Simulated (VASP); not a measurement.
Set up this calculation in VASP 6.6.1, as the native input.

```
Task                : single point
Functional          : PBE
Potentials or basis : VASP PAW PBE potentials, recommended
Cutoff              : 200 eV
k mesh              : 14 × 14 × 14
Occupations         : gaussian, width 0.02 eV
Spin                : no spin polarisation
Potential folders   : C C
```

The structure of C lies in POSCAR:

```
C                                       
1.0
   -0.0000000000      1.6338376675      1.6338376675
    1.6338376675     -0.0000000000      1.6338376675
    1.6338376675      1.6338376675      0.0000000000
  C             
     2
Direct
     0.0000000000000000    0.0000000000000000    0.0000000000000000
     0.2500000000000000    0.2500000000000000    0.2500000000000000
```

The input as run:

INCAR

```
SYSTEM = C
PREC = Accurate
ENCUT = 200
EDIFF = 1E-7
ISMEAR = 0
SIGMA = 0.02
LREAL = .FALSE.
LASPH = .TRUE.
NELM = 100
ALGO = Normal
ISIF = 2
LWAVE = .FALSE.
LCHARG = .FALSE.
GGA = PE
```

KPOINTS

```
Automatic mesh
0
G
  14 14 14
  0 0 0
```

Potentials or basis: VASP PAW PBE potentials, recommended.

The run is started by

```sh
$ cat potpaw_PBE.64/C/POTCAR > POTCAR
$ mpirun -np 1 vasp_std > vasp.out
```

It gave:

The pressure is 38.3 GPa.

Caveat: so large a pressure means that the cell lies far from this level's equilibrium, or that cutoff or potentials fall short.

Run time: 1.4 s on 1 thread of Intel(R) Xeon(R) 6975P-C (Granite Rapids), on a shared host, peak memory 0.1 GiB.

Checking the settings:

A setting needs another look in the VASP run above. ENCUT = 200 eV lies below the default cutoff (ENMAX) of the C potential. An incomplete basis shows most in the stress, where it acts as a false pressure (Pulay stress), and so also in a relaxed cell. The usual choice for stresses is about 1.3 times the largest ENMAX.

So the calculation was run again with this line in the INCAR, all else as before:

```
ENCUT = 520
```

|  | first run | second run |
| --- | --- | --- |
| pressure (GPa) | 38.33 | 188.84 |
| gap on the k mesh (eV) | 4.54 | 4.76 |

With the change the pressure rises by 150.51 GPa and the gap rises by 0.22 eV. As far as this setting goes, the second run's values are the better ones. The other settings and the input cell are as before, and weren't tested. The first pressure is no guide to how far the cell lies from equilibrium.

Both runs used VASP 6.6.1, the later one in a build with local bug fixes that don't change this comparison. The second took 3.3 s on one core of an Intel Xeon Platinum 8375C, on a shared host.
